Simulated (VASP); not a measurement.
The system is Fe.

```
CELL_PARAMETERS angstrom
2.55376 0.00000 0.00000
-1.27688 2.21162 0.00000
0.00000 0.00000 8.34057
ATOMIC_POSITIONS crystal
Fe 0.00000 0.00000 0.00000
Fe 0.00000 0.00000 0.50000
Fe 0.33333 0.66667 0.25000
Fe 0.66667 0.33333 0.75000
```

This isn't the form of Fe at room conditions, which is bcc.

| Item | Value |
| --- | --- |
| Program | VASP 6.6.1 |
| Task | relaxation of cell and atoms |
| Functional | BLYP |
| Potentials or basis | VASP PAW PBE potentials, release 64 (Fe) |
| Cutoff | 600 eV |
| k mesh | 14 × 14 × 4 |
| Occupations | fermi-dirac, width 0.1 eV |
| Spin | no spin polarisation |

At the start: pressure -19.5 GPa; volume 11.78 Å³/atom.

**Question.** How do energy, volume and symmetry change on relaxing?

**Answer.** Over 9 steps the energy falls by 75.6 meV/atom and the volume is 10.68 Å³/atom (-9.4 %); space group P6_3/mmc (No. 194, to 0.1 Å) before and after.

The path:
| step | energy change (eV) | largest force (eV/Å) | pressure (GPa) | volume (Å³) |
| --- | --- | --- | --- | --- |
| 1 | 0.0000 | 0.0000 | -19.48 | 47.11 |
| 2 | 0.2042 | 0.0000 | 38.55 | 38.00 |
| 3 | -0.2999 | 0.0000 | -0.51 | 42.79 |
| 4 | -0.3001 | 0.0000 | 0.06 | 42.69 |
| 5 | -0.3001 | 0.0000 | 0.56 | 42.61 |
| 6 | -0.3022 | 0.0000 | 0.49 | 42.62 |
| 7 | -0.3022 | 0.0000 | 0.46 | 42.62 |
| 8 | -0.3021 | 0.0000 | -0.52 | 42.79 |
| 9 | -0.3023 | 0.0000 | 0.00 | 42.70 |

Final structure:
```
Fe
1.0
     2.48469    0.00000    0.00000
    -1.24234    2.15180    0.00000
     0.00000    0.00000    7.98691
Fe
4
Direct
  0.00000 0.00000 0.00000
  0.00000 0.00000 0.50000
  0.33333 0.66667 0.25000
  0.66667 0.33333 0.75000
```

Caveat: the highest band isn't always empty, so the run may have too few bands; the PAW data sets were made with another functional, which shifts forces and pressure a little; the run has no spin polarisation.

Cost: the BLYP cell relaxation behind this (4 atoms in its input) needed 16 min (wall time) on one MPI rank of Intel Xeon 8259CL. Command: `mpirun -np 1 vasp_std > vasp.out`. The host was shared with other jobs, which can slow a run.

Refining the calculation:

The output of the VASP run above holds a warning:

```
Your highest band is occupied at some k-points! Unless you are
performing a calculation for an insulator or semiconductor, without
unoccupied bands, you have included TOO FEW BANDS!! Please increase
the parameter NBANDS in file INCAR to ensure that the highest band
is unoccupied at all k-points. It is always recommended to include
a few unoccupied bands to accelerate the convergence of
molecular-dynamics runs (even for insulators or semiconductors),
since the presence of unoccupied bands improves wavefunction
prediction and helps to suppress 'band-crossings'.
```

With 20 bands the highest one wasn't always empty. A run without an empty band can't tell whether further states should be occupied, and if they should, its results are off.

The run was repeated with this line in the INCAR, all else as before:

```
NBANDS = 28
```

The warning no longer appears.

|  | first run | second run |
| --- | --- | --- |
| relaxed volume per atom (Å³) | 10.68 | 10.68 |
| relaxed length of the first cell vector (Å) | 2.485 | 2.485 |
| relaxed length of the third cell vector (Å) | 7.987 | 7.987 |

Here the values hardly move, which could only be known by checking.

Both runs used VASP 6.6.1, the later one in a build with local bug fixes. The second took 5.6 min on one core of an Intel Xeon 6975P-C, on a shared host.
